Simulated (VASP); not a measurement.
Write the native input for VASP 6.6.1 that does the following.

```
Task                   : relaxation of cell and atoms
Functional             : PBE
Potentials or basis    : VASP PAW PBE potentials, release 64 (Sb, W_sv)
Cutoff                 : 600 eV
k mesh                 : 7 × 7 × 7
Occupations            : fermi-dirac, width 0.05 eV
Spin                   : no spin polarisation
Further INCAR settings : ALGO = Normal; EDIFF = 1e-07; IBRION = 2; EDIFFG = -0.02; NSW = 60; ISIF = 3
```

The structure of SbW2 lies in POSCAR:

```
SbW2
1.0
    0.0000000000      3.1330100000      3.1330100000
    3.1330100000      0.0000000000      3.1330100000
    3.1330100000      3.1330100000      0.0000000000
Sb W
1 2
Direct
    0.5000000000      0.5000000000      0.5000000000
    0.2500000000      0.2500000000      0.2500000000
    0.7500000000      0.7500000000      0.7500000000
```

The cell was built by a generator and needn't be a form met in nature.

These files were run (other wordings do the same):

INCAR

```
SYSTEM = SbW2
ALGO     = Normal         ! electronic algorithm
EDIFF    = 1E-7           ! SCF threshold, eV
EDIFFG   = -0.02          ! ionic threshold
ENCUT    = 600            ! plane-wave cutoff, eV
GGA      = PE             ! functional
IBRION   = 2              ! ionic algorithm
ISIF     = 3              ! what is computed and relaxed
ISMEAR   = -1             ! smearing method
LASPH    = .TRUE.         ! aspherical terms in the spheres
LCHARG   = .FALSE.        ! write CHGCAR
LREAL    = .FALSE.        ! projectors in reciprocal space
LWAVE    = .FALSE.        ! write WAVECAR
NELM     = 60             ! most SCF steps
NSW      = 60             ! ionic steps
PREC     = Accurate       ! precision mode
PSTRESS  = 0            
SIGMA    = 0.05           ! smearing width, eV
```

KPOINTS

```
k-points
0
G
  7 7 7
  0 0 0
```

Potentials or basis: VASP PAW PBE potentials, release 64 (Sb, W_sv).

The run is started by

```bash
$ cat potpaw_PBE.64/Sb/POTCAR potpaw_PBE.64/W_sv/POTCAR > POTCAR
$ mpirun -np 1 vasp_std > vasp.out
```

It gave:

```
Relaxed volume                         : 20.53 Å³/atom
Relaxed cell                           : a = 4.433 Å, b = 4.433 Å, c = 4.433 Å, α = 60.00°, β = 60.00°, γ = 60.00°
Space group after relaxing (to 0.05 Å) : Fm-3m (No. 225)
Energy gained by relaxing              : 0.0 meV/atom
Ionic steps                            : 3
Pressure after relaxing                : 0.0 GPa
```

It took 41 s on 1 thread of Intel(R) Xeon(R) 6975P-C (Granite Rapids) (shared host), peak memory 0.21 GiB.

A second look at the settings:

There is a warning in the output of the VASP run above:

```
Your highest band is occupied at some k-points! Unless you are
performing a calculation for an insulator or semiconductor, without
unoccupied bands, you have included TOO FEW BANDS!! Please increase
the parameter NBANDS in file INCAR to ensure that the highest band
is unoccupied at all k-points. It is always recommended to include
a few unoccupied bands to accelerate the convergence of
molecular-dynamics runs (even for insulators or semiconductors),
since the presence of unoccupied bands improves wavefunction
prediction and helps to suppress 'band-crossings'.
```

With 20 bands the highest one wasn't always empty. A run without an empty band can't tell whether further states should be occupied, and if they should, its results are off.

The run was repeated with this line in the INCAR, and nothing else changed:

```
NBANDS = 28
```

The warning no longer appears.

|  | first run | second run |
| --- | --- | --- |
| relaxed volume per atom (Å³) | 20.53 | 20.53 |
| relaxed length of the first cell vector (Å) | 4.433 | 4.433 |

Here the values hardly move, which could only be known by checking.

Both runs used VASP 6.6.1, the later one in a build with local bug fixes. The second took 80 s on one core of an Intel Xeon Platinum 8375C, on a shared host.
